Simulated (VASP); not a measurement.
Crystal: MgO.

```
CELL_PARAMETERS angstrom
1.44391 -5.63630 0.00000
1.44391 5.63630 0.00000
0.00000 0.00000 2.91548
ATOMIC_POSITIONS crystal
Mg 0.34445 0.65555 0.75000
Mg 0.65555 0.34445 0.25000
O 0.15129 0.84871 0.75000
O 0.84871 0.15129 0.25000
```

Base run:

- Program: VASP 6.6.1
- Functional: PBE
- Potentials or basis: VASP PAW PBE potentials, release 64 (Mg, O)
- Cutoff: 520 eV
- k mesh: 6 × 6 × 6
- Occupations: gaussian, width 0.1 eV
- Spin: no spin polarisation

Its results: band gap on the k mesh 2.99 eV, indirect (least direct gap 3.03 eV); pressure -0.4 GPa; largest force 0.006 eV/Å.

Q: The run is repeated on the same cell with these changes: potentials or basis from VASP PAW PBE potentials, release 64 (Mg, O) to VASP PAW PBE potentials, release 64 (Mg_sv, O); cutoff from 520 eV to 600 eV; further incar settings from ALGO = Normal; EDIFF = 1e-06; NBANDS = 16 to ALGO = Normal; EDIFF = 1e-06; NBANDS = 24; valence electrons from 16 to 32. What comes out?

A: Band gap on the k mesh 3.01 eV, indirect (least direct gap 3.05 eV); pressure 0.1 GPa; largest force 0.036 eV/Å.

Caveats: the cutoff is under 1.25 times the usual one of these potentials, so pressure, stress and relaxed cells hold a basis-set (Pulay) error (some runs).

A k mesh can miss the band edges.

Checking the settings:

A setting needs another look in one of the VASP runs behind these results (MgO, PBE, 6×6×6 mesh, Mg_sv). ENCUT = 600 eV leaves little margin over the default cutoff (ENMAX) of the Mg_sv potential. An incomplete basis shows most in the stress, where it acts as a false pressure (Pulay stress), and so also in a relaxed cell. The usual choice for stresses is about 1.3 times the largest ENMAX.

So the calculation was run again with this line in the INCAR, and nothing else changed:

```
ENCUT = 650
```

|  | first run | second run |
| --- | --- | --- |
| pressure (GPa) | 0.06 | -0.25 |
| gap on the k mesh (eV) | 3.01 | 3.01 |
| largest force on an atom (eV/Å) | 0.036 | 0.035 |

With the change the pressure falls by 0.31 GPa. As far as this setting goes, the second run's values are the better ones. The other settings and the input cell are as before, and weren't tested.

Both runs used VASP 6.6.1, the later one in a build with local bug fixes that don't change this comparison. The second took 59 s on one core of an Intel Xeon 6975P-C, on a shared host.

The runs were launched with `mpirun -np 1 vasp_std > vasp.out`.
